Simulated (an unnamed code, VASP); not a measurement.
# CdSe: VASP beside the unnamed code, part 2 of 2

Aim: how closely do two programs agree when they are given the same cell, functional and k mesh?

VASP 6.6.1 and the unnamed code.

So far: Starting point; VASP: G0W0 gap, PBE.

## (3) the unnamed code: G0W0 gap, PBE

Level of this step: the unnamed code beside VASP: G0W0 on Kohn-Sham DFT, plane waves, PBE, G0W0 (unnamed code).

The unnamed code runs on its default PAW (the set named soft_2) files.

The same cell, functional and mesh now go to the unnamed code, which takes its cutoff from its data sets.

input.yaml

```yaml
crystal:
  lattice:
    - [0.0, 3.025, 3.025]
    - [3.025, 0.0, 3.025]
    - [3.025, 3.025, 0.0]
  atoms:
    - { symbol: Cd, position: [0.0, 0.0, 0.0] }
    - { symbol: Se, position: [0.75, 0.75, 0.75] }
hamiltonian:
  xc: pbe
  pseudopotentials: { kind: paw }
kpoints:
  mp_grid: { grid: [4, 4, 4] }
scf:
  occupations: { method: fixed }
gw:
  n_empty_bands: 119
  ecut_chi: 100.0
  qp_bands: [v2, c2]
  qp_kpoints: band_edges
  screening: { model: contour_deformation }
```

On the command line:

```
> dft run input.yaml --threads 4 --pin off --max-ram 9216MiB --backend cpu --events-out ev --progress --plain --runs-dir out
```

Numbers of over 12 decimals in the logs are rounded to 6 here.

What it wrote:

```text
Engine: dft, aarch64-unknown-linux-gnu
Pseudopotentials: kind: paw
Pseudopotential: Cd, paw, valence charge 20, recommended cutoff 420 eV (normal), Cd.paw
Pseudopotential: Se, paw, valence charge 16, recommended cutoff 420 eV (normal), Se.paw
Functional definition: PBE
  parameter kappa = 0.804
  parameter beta = 0.066725
  exchange = pbe_x(kappa = kappa, mu = beta*pi^2/3)
  correlation = pbe_c(beta = beta)
Crystal: 2 atoms, lattice volume = 55.361 Å³
Basis set: ecut = 420 eV, 1067 PW (Γ)
Bands: 22, of which v1, the nominal top of the filled ones, is band 18 counted from 1 (17 counted from 0)
Symmetry: 24 space group operations
Space group: F-43m (ITA 216), of the structure as read, at distance tolerance 3.8e-5 Å
k-points: 8 of 64 (time reversal used)
Non-local potential: Cd, projectors of the file, l = 0: 3, l = 1: 2, l = 2: 2, l = 3: 1
Non-local potential: Se, projectors of the file, l = 0: 2, l = 1: 2, l = 2: 3, l = 3: 1
PAW form: soft (Blöchl's): semilocal exchange-correlation on the pseudo side does not see the compensation charge
PAW one-centre angular grid: Cd, 590 points (default); XC on 64 Gauss nodes
PAW one-centre angular grid: Se, 590 points (default); XC on 64 Gauss nodes
Initial density: superposition of atomic densities (neutral atoms: chi_scale 0, normalization atom), corrected by the library's trained network
Initial wavefunctions: pseudopotential atomic-orbital guess
Functional: x = pbe(κ = 0.804, μ = 0.219515), c = pbe(β = 0.066725)
SCF iter   1: F=—  HF=-13724.700379 eV  |F-HF|=—  |Δ(HF+E_count)|=         —  Δρ=4.49e-4  dr2=7.36e-5  ethr=1.77e-3  ⟨swp⟩=4.8  Hψ=646  notcnv=0  defer=13
preconditioner: auto → none  [insulator: Δε(μ)=0.631 eV  Ē_g=12.195 eV  n_scr=14 (ndim 8)  ℏωp=21.2 eV  f_vac=0.197  ε∞_Penn≈4.0]
SCF iter   2: F=—  HF=-13724.701120 eV  |F-HF|=—  |Δ(HF+E_count)|=   7.41e-4  Δρ=1.84e-4  dr2=9.48e-6  ethr=2.04e-7  ⟨swp⟩=2.9  Hψ=417  notcnv=0  defer=13
SCF iter   3: F=—  HF=-13724.701141 eV  |F-HF|=—  |Δ(HF+E_count)|=   2.11e-5  Δρ=8.98e-5  dr2=1.97e-6  ethr=2.63e-8  ⟨swp⟩=2.0  Hψ=288  notcnv=0  defer=13
SCF iter   4: F=—  HF=-13724.701154 eV  |F-HF|=—  |Δ(HF+E_count)|=   1.25e-5  Δρ=2.42e-5  dr2=1.95e-7  ethr=5.47e-9  ⟨swp⟩=2.0  Hψ=253  notcnv=0  defer=14
iter 5 did not close the SCF: its close was put off for the readings that it lacked (scf_convergence_deferred on its scf_iter line)
SCF iter   5: F=-13724.701155 eV  HF=-13724.701155 eV  |F-HF|=2.11e-8  |Δ(HF+E_count)|=   1.18e-6  Δρ=9.57e-6  dr2=3.70e-8  ethr=5.42e-10  ⟨swp⟩=2.1  Hψ=277  notcnv=0  defer=14
SCF iter   6: F=-13724.701155 eV  HF=-13724.701155 eV  |F-HF|=2.94e-9  |Δ(HF+E_count)|=   3.27e-8  Δρ=3.31e-6  dr2=6.56e-9  ethr=1.03e-10  ⟨swp⟩=4.2  Hψ=643  notcnv=0
SCF 1 converged in 6 iterations: F = -13724.701155 eV  dr2 = 6.56e-9
  greatest PAW one-centre occupation: 1.000 electrons in one spin orbital (limit 2), on the Cd atom at site 0 (counted from 0), in its partial waves of l = 0
NSCF: frozen V_eff on 8 k-points
G₀W₀ screening: q 1/8
G₀W₀ screening: q 2/8 (q-point 5)
G₀W₀ screening: q 3/8 (q-point 6)
G₀W₀ screening: q 4/8 (q-point 2)
G₀W₀ screening: q 5/8 (q-point 4)
G₀W₀ screening: q 6/8 (q-point 8)
G₀W₀ screening: q 7/8 (q-point 3)
G₀W₀ screening: q 8/8 (q-point 7)
G₀W₀ self-energy: k 1/5
G₀W₀ self-energy: k 2/5
G₀W₀ self-energy: k 3/5
G₀W₀ self-energy: k 4/5
G₀W₀ self-energy: k 5/5
NSCF: frozen V_eff on 1 k-points
SCF converged after 6 iterations
Free energy (F): -13724.701155 eV
Harris-Foulkes:  -13724.701155 eV  (|F-HF|=2.94e-9)
Internal energy: -13724.701155 eV  (E = F + TS)
E sigma→0 (E₀):  -13724.701155 eV
Fermi energy:    7.738700 eV
--- Per-component energies (eV) ---
  E_band       = -882.254991
  E_kinetic    = 624.639186
  E_local      = -6338.651894  (includes V_loc(G=0)·N_el)
  E_nonlocal   = -562.421931
  E_hartree    = 3017.768530
  E_xc         = -281.445907
  E_vxc        = -320.477467  (∫ρ·V_xc dr)
  E_paw        = -5994.519564  (= ΣΔE_a)
  E_vpaw       = -320.878816  (= ΣTr[D̂ρ^β])
  E_aug_tail   = -0.000587  (compensation charges beyond the density's cutoff)
  E_ewald      = -4190.068988
  E_smearing   = -0.000000  (= −TS)
  E_closure    = 0.000000  (closes the sum)
  Σ components = -13724.701155   (vs F -13724.701155, Δ=0.00e0)
--- Band table (eV; the first three rows and the last of 8) ---
  k-point 0: bands = [... 14 lower, 0.1180, 7.7387, 7.7387, 7.7387, 8.3663, 13.6627, 13.6627, 13.6627]
  k-point 1: bands = [... 14 lower, 0.1201, 5.0277, 7.3233, 7.3233, 10.0561, 13.7115, 14.1913, 14.1913]
  k-point 2: bands = [... 14 lower, 0.4274, 3.2519, 6.9655, 6.9655, 10.1409, 14.1786, 14.1786, 15.1802]
  k-point 7: bands = [... 14 lower, 0.6284, 3.6716, 5.4462, 5.4574, 12.8331, 12.9429, 14.2267, 15.3354]
--- G₀W₀: contour deformation, 8 samples at zero and on the imaginary axis and 3 off it, 64 q-points, 119 empty bands' worth ---
  eigenvalues of the whole cell's RPA ε∞ on this k-mesh (on a slab, of 1 + 4πα/V) = 37.3982, 37.3982, 37.3982; static W/v taken at q = 0 is 0.026739
  bands read: the sum over 137 bands ends inside a degenerate multiplet in 1 slot, whose members it reads at an even weight; the widest, k=3: bands 137 to 138 (counted from 1) at 1/2 each
  gw.qp_kpoints: band_edges: 5 of 8 stored k-points solved, in 1 pass; an edge of the gap read off the rows below is read off those points alone
    valence top: of the k-points left out ik 5 came nearest to being solved in a further pass, in band 18 (counted from 1, as in the quasiparticle table): it holds the edge there only if its correction is more favourable than any solved in that band by at least 0.798 eV; those differ by 0.144 eV
    conduction bottom: of the k-points left out ik 4 came nearest to being solved in a further pass, in band 19 (counted from 1, as in the quasiparticle table): it holds the edge there only if its correction is more favourable than any solved in that band by at least 2.873 eV; those differ by 0.259 eV
    ik  band        ε_KS         Σx   Σc(E_QP)       V_xc       Z   E_QP_lin       E_QP  E_QP is
     0    17      7.7387   -20.1164     2.1844   -17.4980  0.7181     7.2889     7.3046  root
     0    18      7.7387   -20.1164     2.1844   -17.4980  0.7181     7.2889     7.3046  root
     0    19      8.3663    -8.9158    -3.7061   -12.7559  0.7462     8.5013     8.5003  root
     0    20     13.6627    -6.6350    -4.4070   -11.2145  0.7287    13.8372    13.8352  root
     1    17      7.3233   -19.4719     2.2607   -16.7389  0.7154     6.8312     6.8509  root
     1    18      7.3233   -19.4719     2.2607   -16.7389  0.7154     6.8312     6.8509  root
     1    19     10.0561    -8.8716    -3.8734   -12.9195  0.7394    10.2325    10.2306  root
     1    20     13.7115    -7.3244    -4.4167   -11.8730  0.7209    13.8445    13.8433  root
     2    17      6.9655   -18.9708     2.3523   -16.1146  0.7122     6.4381     6.4617  root
     2    18      6.9655   -18.9708     2.3523   -16.1146  0.7122     6.4381     6.4617  root
     2    19     10.1409    -8.2630    -3.9821   -12.4266  0.7431    10.3245    10.3224  root
     2    20     14.1786    -6.6897    -4.4140   -11.2463  0.7245    14.3223    14.3211  root
     3    17      6.6726   -18.5539     2.3954   -15.6350  0.7095     6.1226     6.1490  root
     3    18      6.6726   -18.5539     2.3954   -15.6350  0.7095     6.1226     6.1490  root
     3    19     11.0650    -9.1592    -3.9208   -13.2495  0.7324    11.2362    11.2344  root
     3    20     11.9373    -6.9121    -4.1157   -11.1439  0.7399    12.0542    12.0533  root
     6    17      5.8296   -17.4401     2.6303   -14.2322  0.6989     5.2147     5.2519  root
     6    18      5.8296   -17.4401     2.6303   -14.2322  0.6989     5.2147     5.2519  root
     6    19     10.8390    -6.2545    -3.6903    -9.8676  0.7497    10.7622    10.7618  root
     6    20     11.5086    -8.6211    -4.0567   -12.8749  0.7370    11.7082    11.7057  root
```

The job ended after 9.9 s (4 threads of Arm Neoverse V1, shared host; peak memory 0.52 GiB; 33 s of CPU time).

Reading the cycles: dr2 is the Hartree energy of the density residual (eV), the measure of convergence; HF is the Harris–Foulkes estimate of the energy, which meets the free energy F at convergence.

## (4) Comparison

Known differences besides the potentials themselves: the two programs' PAW sets differ in cores and partial waves; the data sets hold 36 valence electrons in the unnamed code (default PAW (the set named soft_2) files) and 18 in VASP; the cutoff is 420 eV in the unnamed code and 300 eV in VASP; VASP leaves aspherical gradient terms in its spheres out (LASPH is not set), the unnamed code keeps them; the unnamed code integrates over frequency by contour deformation, VASP on a grid of NOMEGA points. Total energies have different zeros and are not compared.

Compared:

```
                 quantity  unnamed  VASP  difference
G0W0 gap on the mesh (eV)    1.21  1.27       -0.06
    PBE gap under it (eV)    0.63  0.61       +0.02
```

## (5) What came out

```json
{
 "difference in G0W0 gap on the mesh (G0W0 gap, PBE)": "-0.062 eV"
}
```

What this shows: The difference in G0W0 gap on the mesh is -0.062 eV (G0W0 gap, PBE), within the 0.15 eV picked in this series as the mark of a large difference. How closely two codes agree says nothing of how well the functional describes the real material.

[Lines on the potential files, build, host, timing and source positions are cut from VASP's logs without a mark.]

[Logs are printed without paths, hosts, clocks, repeated set-up lines and the standing remarks that a program may print on its own settings, such as how far it seeks lower states.]

[Hosts, paths, dates, database ids (printed as entryN), source tags and the programs' standing remarks are cut or masked in the printed files.]
